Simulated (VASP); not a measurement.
# Al in VASP: relaxation of the atoms with PBEsol

Aim: the relaxation of the atoms of Al with PBEsol.

Everything below comes from runs of VASP 6.6.1. Logs are shortened: lines on timing, memory, paths and dates and some standing lists are left out, and cuts for length are marked.

## Step 1: The structure

The cell holds a slab with vacuum, 9 atoms: a = 2.839 Å, b = 2.839 Å, c = 33.544 Å, α = 90.00°, β = 90.00°, γ = 60.00°.

The cell was built by a generator and needn't be a form met in nature.

## Step 2: Relaxation of the atoms, PBEsol

The input, INCAR:

```
ALGO     = Fast           # electronic algorithm
EDIFF    = 1E-6           # SCF threshold, eV
EDIFFG   = -0.02          # ionic threshold
ENCUT    = 520            # plane-wave cutoff, eV
GGA      = PS             # functional
IBRION   = 2              # ionic algorithm
ISIF     = 2              # what is computed and relaxed
ISMEAR   = 1              # smearing method
KPAR     = 8            
LASPH    = True           # aspherical terms in the spheres
LCHARG   = False          # write CHGCAR
LREAL    = False          # projectors in reciprocal space
LWAVE    = False          # write WAVECAR
NELM     = 80             # most SCF steps
NSW      = 40             # ionic steps
PREC     = Accurate       # precision mode
SIGMA    = 0.2            # smearing width, eV
```

The input, KPOINTS:

```
k-points
0
Gamma
  18 18 1
```

The input, POSCAR:

```
Al
1.0
    2.8390337265      0.0000000000      0.0000000000
    1.4195168632      2.4586753293      0.0000000000
    0.0000000000      0.0000000000     33.5444906464
Al
9
Direct
    0.3333333333      0.3333333333      0.2235836603
    0.6666666667      0.6666666667      0.2926877452
    0.0000000000      0.0000000000      0.3617918301
    0.3333333333      0.3333333333      0.4308959151
    0.6666666667      0.6666666667      0.5000000000
    0.0000000000      0.0000000000      0.5691040849
    0.3333333333      0.3333333333      0.6382081699
    0.6666666667      0.6666666667      0.7073122548
    0.0000000000      0.0000000000      0.7764163397
```

Potentials or basis: VASP PAW PBE potentials, release 64 (Al).

Started as:

```bash
$ cat potpaw_PBE.64/Al/POTCAR > POTCAR
$ mpirun -np 8 vasp_std > vasp.out
```

OUTCAR:

```text
EDIFF = 1E-6
   EDIFFG = -0.02
   ENCUT = 520
   GGA = PS
   IBRION = 2
   ISIF = 2
   ISMEAR = 1
   LASPH = True
   LREAL = False
   NELM = 80
   NSW = 40
   PREC = Accurate

 ion  position               nearest neighbor table
   1  0.333  0.333  0.224-   2 2.84   2 2.84   2 2.84
   2  0.667  0.667  0.293-   1 2.84   3 2.84   1 2.84   3 2.84   3 2.84   1 2.84
   3  0.000  0.000  0.362-   2 2.84   2 2.84   2 2.84   4 2.84   4 2.84   4 2.84
   4  0.333  0.333  0.431-   5 2.84   5 2.84   5 2.84   3 2.84   3 2.84   3 2.84
   5  0.667  0.667  0.500-   4 2.84   6 2.84   4 2.84   6 2.84   6 2.84   4 2.84
   6  0.000  0.000  0.569-   5 2.84   5 2.84   5 2.84   7 2.84   7 2.84   7 2.84
   7  0.333  0.333  0.638-   8 2.84   8 2.84   8 2.84   6 2.84   6 2.84   6 2.84
   8  0.667  0.667  0.707-   7 2.84   9 2.84   7 2.84   9 2.84   9 2.84   7 2.84
   9  0.000  0.000  0.776-   8 2.84   8 2.84   8 2.84

  LATTYP: Found a hexagonal cell.
 ALAT       =     2.8390337264
 C/A-ratio  =    11.8154604273

  Lattice vectors:

 A1 = (  -1.4195168632,  -2.4586753293,   0.0000000000)
 A2 = (   2.8390337265,   0.0000000000,   0.0000000000)
 A3 = (   0.0000000000,   0.0000000000,  33.5444906464)

Analysis of symmetry for initial positions (statically):
=====================================================================
 Subroutine PRICEL returns:
 Original cell was already a primitive cell.

 Routine SETGRP: Setting up the symmetry group for a
 hexagonal supercell.

 Subroutine GETGRP returns: Found 12 space group operations
 (whereof  6 operations were pure point group operations)
 out of a pool of 24 trial point group operations.

The static configuration has the point symmetry C_3v.
 The point group associated with its full space group is D_3d.

Analysis of symmetry for dynamics (positions and initial velocities):
=====================================================================
 Subroutine PRICEL returns:
 Original cell was already a primitive cell.

 Routine SETGRP: Setting up the symmetry group for a
 hexagonal supercell.

 Subroutine GETGRP returns: Found 12 space group operations
 (whereof  6 operations were pure point group operations)
 out of a pool of 24 trial point group operations.

The dynamic configuration has the point symmetry C_3v.
 The point group associated with its full space group is D_3d.

 Subroutine INISYM returns: Found 12 space group operations
 (whereof  6 operations are pure point group operations),
 and found     1 'primitive' translations

----------------------------------------------------------------------------------------

                                     Primitive cell

  volume of cell :     234.1493

  direct lattice vectors                    reciprocal lattice vectors
     2.839033726  0.000000000  0.000000000     0.352232519 -0.203361539  0.000000000
     1.419516863  2.458675329  0.000000000     0.000000000  0.406723079  0.000000000
     0.000000000  0.000000000 33.544490646     0.000000000  0.000000000  0.029811155

  length of vectors
     2.839033726  2.839033726 33.544490646     0.406723079  0.406723079  0.029811155

  position of ions in fractional coordinates (direct lattice)
     0.333333333  0.333333333  0.223583660
     0.666666667  0.666666667  0.292687745
     0.000000000  0.000000000  0.361791830
     0.333333333  0.333333333  0.430895915
     0.666666667  0.666666667  0.500000000
     0.000000000  0.000000000  0.569104085
     0.333333333  0.333333333  0.638208170
     0.666666667  0.666666667  0.707312255
     0.000000000  0.000000000  0.776416340

  ion indices of the primitive-cell ions
   primitive index   ion index
                 1           1
                 2           2
                 3           3
                 4           4
                 5           5
                 6           6
                 7           7
                 8           8
                 9           9

----------------------------------------------------------------------------------------

 KPOINTS: k-points

Automatic generation of k-mesh.
 Grid dimensions read from file:
 generate k-points for:   18   18    1

 Generating k-lattice:

  Cartesian coordinates                     Fractional coordinates (reciprocal lattice)
     0.019568473 -0.011297863  0.000000000     0.055555556  0.000000000  0.000000000
     0.000000000  0.022595727  0.000000000     0.000000000  0.055555556  0.000000000
     0.000000000  0.000000000  0.029811155     0.000000000  0.000000000  1.000000000

  Length of vectors
     0.022595727  0.022595727  0.029811155

  Shift w.r.t. Gamma in fractional coordinates (k-lattice)
     0.000000000  0.000000000  0.000000000

 Subroutine IBZKPT returns following result:
 ===========================================

 Found     37 irreducible k-points:

 Following reciprocal coordinates:
            Coordinates               Weight
  0.000000  0.000000  0.000000      1.000000
  0.055556 -0.000000  0.000000      6.000000
  0.111111 -0.000000  0.000000      6.000000
  0.166667 -0.000000  0.000000      6.000000
  0.222222 -0.000000  0.000000      6.000000
  0.277778 -0.000000  0.000000      6.000000
[... 16 lines left out ...]
  0.444444  0.111111  0.000000     12.000000
  0.500000  0.111111  0.000000     12.000000
 [... further k-points ...]
   k-points           NKPTS =     37   k-points in BZ     NKDIM =     37   number of bands    NBANDS=     18
   number of dos      NEDOS =    301   number of ions     NIONS =      9
   total plane-waves  NPLWV = 144000
   dimension x,y,z NGX =    24 NGY =   24 NGZ =  250
   dimension x,y,z NGXF=    48 NGYF=   48 NGZF=  500
   ions per type =               9
   NGX,Y,Z   is equivalent  to a cutoff of  14.05, 14.05, 12.39 a.u.
   NGXF,Y,Z  is equivalent  to a cutoff of  28.11, 28.11, 24.78 a.u.
 SYSTEM =  unknown system
   PREC   = accura    normal or accurate (medium, high low for compatibility)
   ISTART =      0    job   : 0-new  1-cont  2-samecut
   ICHARG =      2    charge: 1-file 2-atom 10-const
   ISPIN  =      1    spin polarized calculation?
   LNONCOLLINEAR =      F non collinear calculations
   LSORBIT =      F    spin-orbit coupling
   LASPH  =      T    aspherical Exc in radial PAW
   ENCUT  =  520.0 eV  38.22 Ry    6.18 a.u.   5.28  5.28 62.37*2*pi/ulx,y,z
   NELM   =     80;   NELMIN=  2; NELMDL= -5     # of ELM steps
   EDIFF  = 0.1E-05   stopping-criterion for ELM
   LREAL  =      F    real-space projection
   EDIFFG = -.2E-01   stopping-criterion for IOM
   NSW    =     40    number of steps for IOM
   IBRION =      2    ionic relax: 0-MD 1-quasi-New 2-CG
   NFREE  =      1    steps in history (QN), initial steepest desc. (CG)
   ISIF   =      2    stress and relaxation
   ISYM   =      2    0-nonsym 1-usesym 2-fastsym
   POTIM  = 0.5000    time-step for ionic-motion
   TEBEG  =    0.0;   TEEND  =   0.0 temperature during run
   PSTRESS=    0.0 pullay stress
   NELECT =      27.0000    total number of electrons
   NUPDOWN=      -1.0000    fix difference up-down
   EMIN   =  10.00;   EMAX   =-10.00  energy-range for DOS
   EFERMI =   0.00;   METHOD = LEGACY
   ISMEAR =     1;   SIGMA  =   0.20  broadening in eV -4-tet -1-fermi 0-gaus
   EFERMI_NEDOS =   21; number of points for ismear=-14 and -15
   IALGO  =     68    algorithm
   IMIX   =      4    mixing-type and parameters
     AMIX     =   0.40;   BMIX     =  1.00
     AMIX_MAG =   1.60;   BMIX_MAG =  1.00
  volume/ion in A,a.u.               =      26.02       175.57
  Fermi-wavevector in a.u.,A,eV,Ry     =   0.796829  1.505788  8.638834  0.634936
  Thomas-Fermi vector in A             =   1.903428
   LORBIT       =      0    0 simple, 1 ext, 2 COOP (PROOUT), +10 PAW based schemes
   GGA     = PS    functional components
   LHFCALC =     F    Hartree Fock is set to
   AEXX    =    0.0000 exact exchange contribution
   IVDW    =     0    specifies the selected vdW correction
   LEPSILON=     F    determine dielectric tensor
   LRPA    =     F    only Hartree local field effects (RPA)
 conjugate gradient relaxation of ions
 non-spin polarized calculation
 RMM-DIIS sequential band-by-band and
 Methfessel and Paxton  Order N= 1 SIGMA  =   0.20
  energy-cutoff  :      520.00
  volume of cell :      234.15
 maximum number of plane-waves:      6347
 NGX is ok and might be reduce to    24
   NGX = 11   NGY = 11   NGZ =125

--------------------------------------- Ionic step        1  -------------------------------------------

 number of electron      27.0000000 magnetization

 Free energy of the ion-electron system (eV)
  ---------------------------------------------------
  ext. energy  EPLUGINS =         0.00000000
  ---------------------------------------------------
  free energy    TOTEN  =       -36.00310455 eV

  energy without entropy =      -36.00628947  energy(sigma->0) =      -36.00416619

------------------------ aborting loop because EDIFF is reached ----------------------------------------

  FORCE on cell =-STRESS in cart. coord.  units (eV):
  Direction    XX          YY          ZZ          XY          YZ          ZX
  --------------------------------------------------------------------------------------
  -------------------------------------------------------------------------------------
  Total       -1.2086314     -1.2086314      0.2320174      0.0000000      0.0000000      0.0000000
  in kB       -8.2701147     -8.2701147      1.5875894      0.0000000      0.0000000      0.0000000
  external PRESSURE =      -4.9842133 kB  Pullay stress =       0.0000000 kB
[... 114 lines left out ...]
  energy  without entropy=      -36.0075386786  energy(sigma->0) =      -36.00556207

--------------------------------------- Ionic step        4  -------------------------------------------

 number of electron      27.0000000 magnetization

 Free energy of the ion-electron system (eV)
  ---------------------------------------------------
  ext. energy  EPLUGINS =         0.00000000
  ---------------------------------------------------
  free energy    TOTEN  =       -36.00465469 eV

  energy without entropy =      -36.00768027  energy(sigma->0) =      -36.00566322

 E-fermi :   3.5348     XC(G=0):  -6.9742

 val. band max:        3.5281541199   @ k =  -0.4444   0.2222   0.0000
 cond. band min:       3.5527900670   @ k =   0.5000   0.1667   0.0000
 fundamental gap:      0.0246359471
 Fermi energy:         3.5347885977

 k-point     1 :       0.0000    0.0000    0.0000
  band No.  band energies     occupation
      1      -7.6186      2.00000
      2      -7.3864      2.00000
      3      -6.9937      2.00000
      4      -6.4388      2.00000
      5      -5.7635      2.00000
      6      -4.9615      2.00000
[... 10 lines left out ...]
     17       7.7655      0.00000
     18       9.1529      0.00000
[... 466 lines left out ...]
      2      -2.4271      2.00000
      3      -2.0489      2.00000
      4      -1.5155      2.00000
      5      -0.8731      2.00000
      6      -0.1715      2.00000
[... 10 lines left out ...]
     17       4.2615     -0.00000
     18       4.5193     -0.00000

 [... further k-points ...]

------------------------ aborting loop because EDIFF is reached ----------------------------------------

  FORCE on cell =-STRESS in cart. coord.  units (eV):
  Direction    XX          YY          ZZ          XY          YZ          ZX
  --------------------------------------------------------------------------------------
  -------------------------------------------------------------------------------------
  Total       -1.2232207     -1.2232207      0.1227483      0.0000000      0.0000000      0.0000000
  in kB       -8.3699424     -8.3699424      0.8399105      0.0000000      0.0000000      0.0000000
  external PRESSURE =      -5.2999915 kB  Pullay stress =       0.0000000 kB
[... 24 lines left out ...]
  FREE ENERGIE OF THE ION-ELECTRON SYSTEM (eV)
  ---------------------------------------------------
  free  energy   TOTEN  =       -36.0046546909 eV

  energy  without entropy=      -36.0076802729  energy(sigma->0) =      -36.00566322

 reached required accuracy - stopping structural energy minimisation
```

Wall time 1.7 min (8 MPI ranks of Intel Xeon Platinum 8488C (Sapphire Rapids), shared host); peak memory 0.45 GiB.

What came out:

| Item | Value |
| --- | --- |
| Free energy | -36.0047 eV |
| Energy gained by relaxing | 0.2 meV/atom |
| Ionic steps | 4 |
| Largest force after relaxing | 0.017 eV/Å |

Forces on the atoms (eV/Å):
```
Al   0.000  0.000 -0.013
Al   0.000  0.000 -0.001
Al   0.000  0.000  0.017
Al   0.000  0.000 -0.005
Al   0.000  0.000  0.000
Al   0.000  0.000  0.005
Al   0.000  0.000 -0.017
Al   0.000  0.000  0.001
Al   0.000  0.000  0.013
```

Step by step:
```
step  energy change (eV)  largest force (eV/Å)  pressure (GPa)
   1              0.0000                0.0895           -0.50
   2             -0.0011                0.0503           -0.51
   3             -0.0015                0.0299           -0.54
   4             -0.0016                0.0165           -0.53
```

Final structure:
```xyz
9
Lattice="2.8390 0.0000 0.0000 1.4195 2.4587 0.0000 0.0000 0.0000 33.5445" Properties=species:S:1:pos:R:3 pbc="T T T"
Al    1.4195    0.8196    7.4931
Al    2.8390    1.6391    9.8278
Al    0.0000    0.0000   12.1313
Al    1.4195    0.8196   14.4563
Al    2.8390    1.6391   16.7722
Al    0.0000    0.0000   19.0882
Al    1.4195    0.8196   21.4132
Al    2.8390    1.6391   23.7167
Al    0.0000    0.0000   26.0513
```

Caveat: the bands computed are all filled at some k points, so no gap is given; the PAW data sets were made with another functional, which shifts forces and pressure a little.

A second look at the settings:

The output of the VASP run above holds a warning:

```
Your highest band is occupied at some k-points! Unless you are
performing a calculation for an insulator or semiconductor, without
unoccupied bands, you have included TOO FEW BANDS!! Please increase
the parameter NBANDS in file INCAR to ensure that the highest band
is unoccupied at all k-points. It is always recommended to include
a few unoccupied bands to accelerate the convergence of
molecular-dynamics runs (even for insulators or semiconductors),
since the presence of unoccupied bands improves wavefunction
prediction and helps to suppress 'band-crossings'.
```

With 18 bands the highest one wasn't always empty. A run without an empty band can't tell whether further states should be occupied, and if they should, its results are off.

So the calculation was run again with this line in the INCAR, and nothing else changed:

```
NBANDS = 26
```

The warning no longer appears.

|  | first run | second run |
| --- | --- | --- |
| energy per atom, σ → 0 (eV) | -4.0006 | -4.0006 |
| pressure (GPa) | -0.53 | -0.53 |

Here the values hardly move, which could only be known by checking.

Both runs used VASP 6.6.1, the later one in a build with local bug fixes. The second took 19 min on one core of an Intel Xeon Platinum 8375C, on a shared host.
